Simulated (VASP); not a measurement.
Set up this calculation in VASP 6.6.1, as the native input.

| Item | Value |
| --- | --- |
| Task | relaxation of cell and atoms |
| Functional | PBE |
| Potentials or basis | VASP PAW PBE potentials, release 64 (Si, Ge_d) |
| Cutoff | 600 eV |
| k mesh | 12 × 12 × 8 |
| Occupations | gaussian, width 0.1 eV |
| Spin | no spin polarisation |
| Dipole correction | no |
| Further INCAR settings | ALGO = Normal; EDIFF = 1e-07; IBRION = 2; EDIFFG = -0.01; NSW = 100; ISIF = 3 |

The structure of Si5Ge lies in POSCAR:

```
Si5Ge
1.0
    4.5028541705      0.0000000000      0.0000000000
   -2.2514270853      3.8995861012      0.0000000000
    0.0000000000      0.0000000000      5.3479582991
Si Ge
5 1
Direct
    0.0000000000      0.0000000000      0.0000000000
    0.3333333333      0.6666666667      0.2352157007
    0.6666666667      0.3333333333      0.2352157007
    0.6666666667      0.3333333333      0.7647842993
    0.3333333333      0.6666666667      0.7647842993
    0.0000000000      0.0000000000      0.5000000000
```

The cell was generated, and may not be a known phase.

One way to write it, as run:

INCAR

```
SYSTEM = Si5Ge
ALGO = Normal ; EDIFF = 1E-7
EDIFFG = -0.01 ; ENCUT = 600
GGA = PE ; IBRION = 2
ISIF = 3 ; ISMEAR = 0
LASPH = .True. ; LCHARG = .False.
LREAL = .False. ; LWAVE = .False.
NELM = 60 ; NSW = 100
PREC = Accurate ; SIGMA = 0.1
```

KPOINTS

```
k-points
0
Gamma
  12 12 8
  0 0 0
```

Potentials or basis: VASP PAW PBE potentials, release 64 (Si, Ge_d).

Command:

```bash
$ cat potpaw_PBE.64/Si/POTCAR potpaw_PBE.64/Ge_d/POTCAR > POTCAR
$ mpirun -np 1 vasp_std > vasp.out
```

It gave:

```json
{
 "Relaxed volume": "15.58 Å³/atom",
 "Relaxed cell": "a = 4.472 Å, b = 4.472 Å, c = 5.398 Å, α = 90.00°, β = 90.00°, γ = 120.00°",
 "Space group after relaxing (to 0.1 Å)": "P6/mmm (No. 191)",
 "Energy gained by relaxing": "1.6 meV/atom",
 "Ionic steps": "9",
 "Pressure after relaxing": "0.1 GPa",
 "Largest force after relaxing": "0.009 eV/Å"
}
```

Caveat: the highest band isn't always empty, so the run may have too few bands.

It took 19 min on 1 thread of Intel Xeon 8259CL, on a shared host, peak memory 0.39 GiB.

A closer look at the VASP input:

There is a warning in the output of the VASP run above:

```
Your highest band is occupied at some k-points! Unless you are
performing a calculation for an insulator or semiconductor, without
unoccupied bands, you have included TOO FEW BANDS!! Please increase
the parameter NBANDS in file INCAR to ensure that the highest band
is unoccupied at all k-points. It is always recommended to include
a few unoccupied bands to accelerate the convergence of
molecular-dynamics runs (even for insulators or semiconductors),
since the presence of unoccupied bands improves wavefunction
prediction and helps to suppress 'band-crossings'.
```

With 21 bands the highest one wasn't always empty. A run without an empty band can't tell whether further states should be occupied, and if they should, its results are off.

The run was repeated with this line in the INCAR, all else as before:

```
NBANDS = 30
```

The warning no longer appears.

|  | first run | second run |
| --- | --- | --- |
| relaxed volume per atom (Å³) | 15.58 | 15.59 |
| relaxed length of the first cell vector (Å) | 4.472 | 4.475 |
| relaxed length of the third cell vector (Å) | 5.398 | 5.395 |

Here the values hardly move, which could only be known by checking.

Both runs used VASP 6.6.1, the later one in a build with local bug fixes. The second took 17 min on one core of an Intel Xeon Platinum 8259CL, on a shared host.
